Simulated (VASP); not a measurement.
Wanted: the native input for a VASP 6.6.1 run.

```
Task                   : single point
Functional             : PBE
Potentials or basis    : VASP PAW PBE potentials, release 64 (Mn_pv)
Cutoff                 : 520 eV
k mesh                 : 11 × 11 × 1
Occupations            : fermi-dirac, width 0.05 eV
Spin                   : collinear spin, ferromagnetic start
Starting moments       : [4.0, 4.0, 4.0, 4.0, 4.0] μB
Dipole correction      : yes
Further INCAR settings : ALGO = Normal; EDIFF = 1e-06; NBANDS = 44
```

The structure of Mn lies in POSCAR:

```
Mn
1.0
    2.7315534957      0.0000000000      0.0000000000
   -1.3657767479      2.3655947191      0.0000000000
    0.0000000000      0.0000000000     23.9212163595
Mn
5
Direct
    0.6666666667      0.3333333333      0.3135292072
    0.3333333333      0.6666666667      0.4067646036
    0.0000000000      0.0000000000      0.5000000000
    0.6666666667      0.3333333333      0.5932353964
    0.3333333333      0.6666666667      0.6864707928
```

One way to write it, as run:

INCAR

```
  PREC = Accurate
  ENCUT = 520
  EDIFF = 1E-6
  ISMEAR = -1
  SIGMA = 0.05
  LREAL = False
  LASPH = True
  NELM = 150
  ALGO = Normal
  ISIF = 2
  LWAVE = False
  LCHARG = False
  ISPIN = 2
  MAGMOM = 4 4 4 4 4
  LORBIT = 11
  LMAXMIX = 4
  LDIPOL = True
  IDIPOL = 3
  DIPOL = 0.5 0.5 0.500
  GGA = PE
  NBANDS = 44
```

KPOINTS

```
Automatic mesh
0
Gamma
  11 11 1
```

Potentials or basis: VASP PAW PBE potentials, release 64 (Mn_pv).

The run is started by

```console
$ cat potpaw_PBE.64/Mn_pv/POTCAR > POTCAR
$ mpirun -np 1 vasp_std > vasp.out
```

It gave:

```yaml
Largest_force: 0.293 eV/Å
Net_moment: 17.16 μB per cell
Site_moments: Mn +3.63, +3.08, +2.85 (equal values listed once) μB
Valence_electrons_inside_the_program's_atomic_spheres: Mn 11.53, 11.57 (equal values listed once)
```

Caveat: the highest band isn't always empty, so the run may have too few bands.

Wall time 8.1 min on 1 thread of Intel(R) Xeon(R) Platinum 8375C CPU @ 2.90GHz (Ice Lake) (shared host), peak memory 0.4 GiB.

Follow-up:

There is a warning in the output of the VASP run above:

```
Your highest band is occupied at some k-points! Unless you are
performing a calculation for an insulator or semiconductor, without
unoccupied bands, you have included TOO FEW BANDS!! Please increase
the parameter NBANDS in file INCAR to ensure that the highest band
is unoccupied at all k-points. It is always recommended to include
a few unoccupied bands to accelerate the convergence of
molecular-dynamics runs (even for insulators or semiconductors),
since the presence of unoccupied bands improves wavefunction
prediction and helps to suppress 'band-crossings'.
```

With 44 bands the highest one wasn't always empty. A run without an empty band can't tell whether further states should be occupied, and if they should, its results are off.

The run was repeated with this line in the INCAR, and nothing else changed:

```
NBANDS = 62
```

The warning no longer appears.

|  | first run | second run |
| --- | --- | --- |
| pressure (GPa) | -2.33 | -2.13 |
| size of the cell's net moment (μB) | 17.16 | 17.28 |
| largest force on an atom (eV/Å) | 0.293 | 0.274 |

With the change the net moment rises by 0.12 μB and the pressure rises by 0.20 GPa. As far as this setting goes, the second run's values are the better ones. The other settings and the input cell are as before, and weren't tested.

Both runs used VASP 6.6.1, the later one in a build with local bug fixes that don't change this comparison. The second took 7.7 min on one core of an Intel Xeon 6975P-C, on a shared host.
